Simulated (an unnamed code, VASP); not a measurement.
# NbPdSe3 in VASP and in the unnamed code

File INCAR:

```
SYSTEM = NbPdSe3
PREC = Accurate
ENCUT = 600
EDIFF = 1E-6
ISMEAR = 0
SIGMA = 0.1
LREAL = .False.
LASPH = .True.
NELM = 100
ALGO = Normal
ISIF = 3
LWAVE = .False.
LCHARG = .False.
GGA = PE
IBRION = 2
NSW = 90
EDIFFG = -0.04
```

The input KPOINTS:

```
regular mesh
0
Gamma
  4 4 4
  0 0 0
```

File POSCAR:

```
NbPdSe3
1.0
    4.6942256800      0.0000000000      0.0000000000
    0.0000000000      4.6942256800      0.0000000000
    0.0000000000      0.0000000000      4.6942256800
Nb Pd Se
1 1 3
Direct
    0.0000000000      0.0000000000      0.0000000000
    0.5000000000      0.5000000000      0.5000000000
    0.0000000000      0.5000000000      0.5000000000
    0.5000000000      0.0000000000      0.5000000000
    0.5000000000      0.5000000000      0.0000000000
```

Input for the unnamed code:

```yaml
crystal:
  lattice:
    - [4.69422568, 0.0, 0.0]
    - [0.0, 4.69422568, 0.0]
    - [0.0, 0.0, 4.69422568]
  atoms:
    - { symbol: Nb, position: [0.0, 0.0, 0.0] }
    - { symbol: Pd, position: [0.5, 0.5, 0.5] }
    - { symbol: Se, position: [0.0, 0.5, 0.5] }
    - { symbol: Se, position: [0.5, 0.0, 0.5] }
    - { symbol: Se, position: [0.5, 0.5, 0.0] }
basis:
  ecutwfc: 420
kpoints:
  mp_grid: { grid: [4, 4, 4] }
hamiltonian:
  xc: pbe
scf:
  occupations: { method: gaussian, width: 0.1 }
  lower_state_search: "off"
output:
  forces: true
  stress: true
  eigenvalues: true
relax:
  adjacent_minimum: "off"
  f_tol: 0.04
  max_steps: 70
  cell: { stress_tol: 0.4 }
```

Change from the starting cell: species swapped into the GdBPd3 type (Pm-3m, No. 221).

Alike in both runs: task relaxation of cell and atoms; functional PBE; k mesh 4 × 4 × 4; occupations gaussian, width 0.1 eV; no spin polarisation.

```csv
,VASP,unnamed code
version,VASP 6.6.1,unnamed code
potentials or method,"VASP PAW PBE potentials, release 64 (Nb_sv, Pd, Se), cutoff 600 eV","scalar-relativistic, plane waves, PAW"
valence electrons in the cell,41,79
```

The unnamed code gave:

* gap on the k mesh at the Fermi level, each at its own relaxed structure (eV): none
* relaxed volume (Å³/atom): 22.46
* relaxed length of the cell vector where the two differ most in proportion (Å): 4.825

What did VASP give for the same quantities?

gap on the k mesh at the Fermi level, each at its own relaxed structure (eV): none; relaxed volume (Å³/atom): 22.48; relaxed length of the cell vector where the two differ most in proportion (Å): 4.826.

A gap of «none» marks a metal or a gap that the smearing closes. VASP's potentials hold 41 valence electrons a cell and the unnamed code's 79, so a difference there can come from the potentials and not from the codes.

Noted on VASP's run: too few bands were computed for a metal, which may touch its energy and stress.

Time and hardware:

- unnamed code: 49 s of wall time on 1 thread of an Intel Xeon at 2.5 GHz (Skylake/Cascade Lake), started by `dft run input.yaml --threads 1 --pin off --max-ram 2560MiB --backend cpu --events-out ev --progress --plain --runs-dir out`.

Each run was timed once on a host shared with other jobs, which can slow it. The unnamed code's time covers its whole relaxation, of 4 steps. The unnamed code was a development build. These times show the scale of the cost.

Checking the settings:

The output of the VASP run above holds a warning:

```
Your highest band is occupied at some k-points! Unless you are
performing a calculation for an insulator or semiconductor, without
unoccupied bands, you have included TOO FEW BANDS!! Please increase
the parameter NBANDS in file INCAR to ensure that the highest band
is unoccupied at all k-points. It is always recommended to include
a few unoccupied bands to accelerate the convergence of
molecular-dynamics runs (even for insulators or semiconductors),
since the presence of unoccupied bands improves wavefunction
prediction and helps to suppress 'band-crossings'.
```

With 24 bands the highest one wasn't always empty. A run without an empty band can't tell whether further states should be occupied, and if they should, its results are off.

So the calculation was run again with this line in the INCAR, all else as before:

```
NBANDS = 34
```

The warning no longer appears.

|  | first run | second run |
| --- | --- | --- |
| energy per atom, σ → 0 (eV) | -4.5710 | -4.5736 |
| relaxed volume per atom (Å³) | 22.48 | 22.46 |
| relaxed length of the first cell vector (Å) | 4.826 | 4.825 |

With the change the energy per atom falls by 0.0026 eV. As far as this setting goes, the second run's values are the better ones. The other settings and the input cell are as before, and weren't tested.

Both runs used VASP 6.6.1, the later one in a build with local bug fixes that don't change this comparison.
